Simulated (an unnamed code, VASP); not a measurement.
# GeF2 in two plane-wave programs, part 3 of 3

Aim: how closely do two programs agree when they are given the same cell, functional and k mesh? The cell is taken from a series of runs on this material, whose earlier steps may have relaxed, scaled, displaced or heated it; both programs get it as it stands.

VASP 6.6.1 and the unnamed code.

So far: VASP: zone-centre phonons, PBE, pair 1; the unnamed code: zone-centre phonons, PBE, pair 1; Differences; the unnamed code: zone-centre phonons, PBE, pair 2; VASP: zone-centre phonons, PBE, pair 2; Side by side.

**8. VASP: zone-centre phonons, PBE, pair 3**

Level of this step: PBE; plane waves and PAW (Ge_d, F) (VASP).

Second derivatives magnify differences that forces hide, and they need a tight electronic threshold.

The input, INCAR:

```
SYSTEM = GeF2
PREC = Accurate
ENCUT = 600
EDIFF = 1E-08
NELM = 120
ISMEAR = 0
SIGMA = 0.01
LREAL = .FALSE.
ALGO = Normal
GGA = PE
NBANDS = 20
LORBIT = 11
LWAVE = .FALSE.
LCHARG = .FALSE.
ISIF = 2
LDIPOL = .TRUE.
IDIPOL = 3
DIPOL = 0.5 0.5 0.362
LVHAR = .TRUE.
IBRION = 8
LASPH = .TRUE.
GGA_COMPAT = .FALSE.
EFERMI = MIDGAP
NELMDL = -8
KPAR = 2
```

The input, POSCAR:

```
GeF2
1.0
    3.5931813012      0.0000000000      0.0000000000
   -1.7965906506      3.1740220130      0.0000000000
    0.0000000000      0.0000000000     27.6000000000
Ge F
1 2
Direct
    0.0000000000      0.0000000000      0.3623188406
    0.3331439619      0.6662879238      0.3967913729
    0.6668560381      0.3337120762      0.3278463083
```

The input, KPOINTS:

```
Automatic mesh
0
Gamma
9 9 1
0 0 0
```

The projector-augmented-wave data sets are Ge_d and F (PBE family, release 64).

On the command line:

```
> mpirun -np 2 vasp_std
```

Numbers of over 12 decimals in the logs are rounded to 6 here.

The program printed:

```text
[... set-up lines as in an earlier step ...]
 entering main loop
       N       E                     dE             d eps       ncg     rms          rms(c)
DAV:   1     0.287437286383E+03    0.28744E+03   -0.12873E+04  1080   0.142E+03
DAV:   2     0.342889614395E+02   -0.25315E+03   -0.24450E+03  1416   0.311E+02
DAV:   3    -0.141711715296E+02   -0.48460E+02   -0.47578E+02  1336   0.157E+02
DAV:   4    -0.155248613534E+02   -0.13537E+01   -0.13499E+01  1316   0.339E+01
[...]
DAV:  25    -0.137240458086E+02   -0.10070E-06   -0.61998E-10  1036   0.280E-04    0.874E-06
DAV:  26    -0.137240458430E+02   -0.34370E-07   -0.16812E-10  1004   0.105E-04    0.499E-06
DAV:  27    -0.137240458510E+02   -0.80331E-08    0.15457E-10   876   0.433E-05
   1 F= -.13724046E+02 E0= -.13724046E+02  d E =0.000000E+00
 Linear response reoptimize wavefunctions to high precision
DAV:   1    -0.137240458548E+02   -0.37394E-08    0.15857E-10   908   0.416E-05
DAV:   2    -0.137240458548E+02   -0.29104E-10    0.16291E-10   712   0.163E-05
 Linear response DOF=           6
 Linear response progress:
[...]
RMM:   9    -0.532829686822E+00    0.12974E-05   -0.15570E-08  1999   0.110E-03    0.461E-05
RMM:  10    -0.532829230297E+00    0.45652E-06   -0.49646E-09  2001   0.435E-04    0.182E-05
RMM:  11    -0.532829235158E+00   -0.48617E-08   -0.17018E-09  1963   0.223E-04    0.830E-06
 first order change of Fermi-energy   0.68756E-01
 force on displaced ion       2 direction 2 :   0.000  -0.907   0.093
 Linear response progress:
  Degree of freedom:   6/  6
       N       E                     dE             d eps       ncg     rms          rms(c)
RMM:   1    -0.570197087375E+00   -0.57020E+00    0.47569E-01  2189   0.435E+00
RMM:   2    -0.550881369104E+00    0.19316E-01   -0.13614E-02  1912   0.914E-01    0.133E-01
RMM:   3    -0.551408051059E+00   -0.52668E-03   -0.16284E-03  1901   0.318E-01    0.676E-02
RMM:   4    -0.551723454242E+00   -0.31540E-03   -0.39818E-04  1993   0.155E-01    0.292E-02
[...]
RMM:  17    -0.552481734167E+00    0.66010E-06   -0.83270E-08  2101   0.124E-04    0.665E-06
RMM:  18    -0.552481507227E+00    0.22694E-06   -0.53622E-08  1973   0.842E-05    0.278E-06
RMM:  19    -0.552481502488E+00    0.47391E-08   -0.28890E-08  2016   0.440E-05    0.192E-06
 first order change of Fermi-energy  -0.19218E+01
 force on displaced ion       2 direction 3 :  -0.000   0.147  -6.140
 Linear response finished
```

Hardware: 2 MPI ranks of AMD EPYC 9R14 (Zen 4), shared host.

From OUTCAR (step 8):

```text
  Total       -0.2443509     -0.5496024     -0.0907688      0.0000000     -0.0032253      0.0000000
  in kB       -1.2437307     -2.7974420     -0.4620075      0.0000000     -0.0164164      0.0000000
  external PRESSURE =      -1.5010601 kB  Pullay stress =       0.0000000 kB

 POSITION                                       TOTAL-FORCE (eV/Angst)
 -----------------------------------------------------------------------------------
      0.00000      0.00000     10.00000        -0.000000      0.000000      0.000000
      0.00000      2.11481     10.95144        -0.000000     -0.001805      0.006424
      1.79659      1.05921      9.04856         0.000000      0.001805     -0.006424
 -----------------------------------------------------------------------------------
    total drift:                                0.000000      0.000005      0.000369

[... 1 part as in an earlier step ...]

[... 1 further part left out ...]
```

**9. The unnamed code: zone-centre phonons, PBE, pair 3**

The same cell, functional and mesh now go to the unnamed code, which takes its cutoff from its data sets.

The cell is taken from a series of runs on this material, whose earlier steps may have relaxed, scaled, displaced or heated it; both programs get it as it stands.

The input, input.yaml:

```yaml
crystal:
  lattice:
    - [3.5931813012, 0.0, 0.0]
    - [-1.7965906506, 3.174022013, 0.0]
    - [0.0, 0.0, 27.6]
  atoms:
    - { symbol: Ge, position: [0.0, 0.0, 0.3623188406] }
    - { symbol: F, position: [0.3331439619, 0.6662879238, 0.3967913729] }
    - { symbol: F, position: [0.6668560381, 0.3337120762, 0.3278463083] }
  periodic: [true, true, false]
kpoints:
  mp_grid: { grid: [9, 9, 1] }
hamiltonian:
  xc: pbe
  pseudopotentials: { kind: paw, paw: { folder: soft_1 } }
scf:
  occupations: { method: fixed }
output:
  eigenvalues: true
phonons:
  method: dfpt
```

On the command line:

```
> dft run input.yaml --threads 4 --pin off --max-ram 16384MiB --backend cpu --events-out ev --progress --plain --runs-dir out
```

The program printed:

```text
[...]
Crystal: 3 atoms, lattice volume = 314.773 Å³
Basis set: ecut = 420 eV, 6057 PW (Γ), exchange–correlation on 50×50×384 points (8 copies of the dense FFT grid, shifted against one another)
Bands: 18, of which v1, the nominal top of the filled ones, is band 14 counted from 1 (13 counted from 0)
Symmetry: 4 space group operations
[...]
k-point 24: bands = [... 10 lower, -10.1653, -9.6335, -9.3876, -7.2331, -2.5430, -1.8011, -0.1271, 1.8034]
  ° read free of the cell's end (the report's vacuum.weakly_bound_levels)
[...]
ASR residual: 2.903e-4 → 0.000e0 eV/Å²; symmetrization residual: 3.556e-6 eV/Å²
[...]
ASR residual per site (eV/Å²): 1.01e-4 2.89e-4 2.90e-4
  Γ frequencies (cm⁻¹): -173.35 -171.61 0.00 0.00 0.00 209.45 217.20 250.40 274.51
[...]
[key lines of the parts left out:]
SCF converged after 10 iterations
Free energy (F): -5911.720201 eV
Fermi energy:    -6.870687 eV
```

Run time: 40 s. Hardware: 4 threads of Arm Neoverse V1, shared host; peak memory 0.94 GiB.

**10. Comparison**

The two programs side by side:

| quantity | unnamed code | VASP | difference |
| --- | --- | --- | --- |
| frequency 3 of the sorted lists (cm⁻¹) | 0.0 | -130.5 | +130.5 |

That frequency is where the two lists differ most. Here are all the zone-centre modes by rising frequency (cm⁻¹; imaginary ones negative). Three are rigid translations and should lie at zero:

| program | modes |
| --- | --- |
| unnamed code | -173.3, -171.6, 0.0, 0.0, 0.0, 209.4, 217.2, 250.4, 274.5 |
| VASP | -169.0, -166.6, -130.5, 0.6, 1.0, 211.0, 216.5, 251.0, 350.4 |

Not compared: the zone-centre modes one by one (VASP has an acoustic mode far from zero). Where the cell holds vacuum, a pressure given here is an average over it and none of the material.

**11. What came out**

* difference in frequency 3 of the sorted lists (zone-centre phonons, PBE, pair 1): 131 cm⁻¹
* difference in frequency 3 of the sorted lists (zone-centre phonons, PBE, pair 2): 130 cm⁻¹
* difference in frequency 3 of the sorted lists (zone-centre phonons, PBE, pair 3): 130 cm⁻¹

In words: The difference in frequency 3 of the sorted lists is 131 cm⁻¹ (zone-centre phonons, PBE, pair 1). What causes the difference of the zone-centre phonons, PBE, pair 1 pair stays open here. What causes the difference of the zone-centre phonons, PBE, pair 2 pair stays open here. What causes the difference of the zone-centre phonons, PBE, pair 3 pair stays open here. 1 further pair of this series is not shown here. How closely two codes agree says nothing of how well the functional describes the real material.

**A fault in the set-up: the dipole correction in a response run**

Steps 2 and 6, named below, aren't in this part.

The input of VASP's phonon run in step 8 combines linear response (IBRION = 8) with the dipole correction (LDIPOL). VASP doesn't warn of that, but in this version the combination can spoil the modes that move atoms along the normal. The modes show it: a free slab can be moved in any direction at no cost, so three of them must be zero, yet only two lie within 10 cm⁻¹ of zero.

The rerun leaves the dipole correction out. Changes to INCAR:

```diff
-LDIPOL = .TRUE.
-IDIPOL = 3
-DIPOL = 0.5 0.5 0.362
-LVHAR = .TRUE.
-KPAR = 2
+KPAR = 8
```

KPAR shares the k points among the ranks. The runs side by side:

| run | LDIPOL |
| --- | --- |
| first run | on |
| rerun | off |
| finite displacements | on |

The modes in cm⁻¹, with imaginary ones negative and each column sorted, so that a row need not be the same vibration throughout:

| no. | first run | rerun | finite displacements | unnamed code, unchanged |
| --- | --- | --- | --- | --- |
| 1 | -169.0 | -169.0 | -168.4 | -173.3 |
| 2 | -166.6 | -166.6 | -165.8 | -171.6 |
| 3 | -130.5 | 0.0 | -0.1 | 0.0 |
| 4 | 0.6 | 0.5 | 0.1 | 0.0 |
| 5 | 1.0 | 1.0 | 0.8 | 0.0 |
| 6 | 211.0 | 211.0 | 210.6 | 209.4 |
| 7 | 216.5 | 216.5 | 217.8 | 217.2 |
| 8 | 251.0 | 250.2 | 250.5 | 250.4 |
| 9 | 350.4 | 270.3 | 275.0 | 274.5 |

Finite displacements (IBRION = 6) are an independent check, and do work with the dipole correction. Row by row, the rerun and that check differ by at most 4.7 cm⁻¹. The first run was on 2 MPI ranks of AMD EPYC 9R14 (Zen 4), shared host. The new runs used another build of VASP 6.6.1, on 8 MPI ranks of AMD EPYC (Zen 3) in a virtual machine, shared host.

Other runs of this study shared this setting, and were rerun too (modes are numbered from the lowest):

| run | quantity | first | rerun |
| --- | --- | --- | --- |
| PBE phonon run, first cell vector 3.629 Å (step 2) | mode 3 (cm⁻¹) | -130.5 | -0.1 |
|  | mode 9 (cm⁻¹) | 350.3 | 270.1 |
| PBE phonon run, first cell vector 3.665 Å (step 6) | mode 3 (cm⁻¹) | -130.5 | -0.1 |
|  | mode 9 (cm⁻¹) | 350.4 | 270.3 |

Row by row, the first run and the rerun differ most at no. 3 (-130.5 against 0.0 cm⁻¹) and no. 9 (350.4 against 270.3 cm⁻¹). Row by row, the rerun and the unnamed code differ most at no. 2 (-166.6 against -171.6 cm⁻¹). The new values replace the first ones. The other numbers above are still those of the first settings.

[Lines on the potential files, build, host, timing and source positions are cut from VASP's logs without a mark.]

[Logs are printed without paths, hosts, clocks, repeated set-up lines and the standing remarks that a program may print on its own settings, such as how far it seeks lower states.]

[Hosts, paths, dates, database ids (printed as entryN), source tags and the programs' standing remarks are cut or masked in the printed files.]

[VASP runs that did not converge can be left out without a line of their own.]
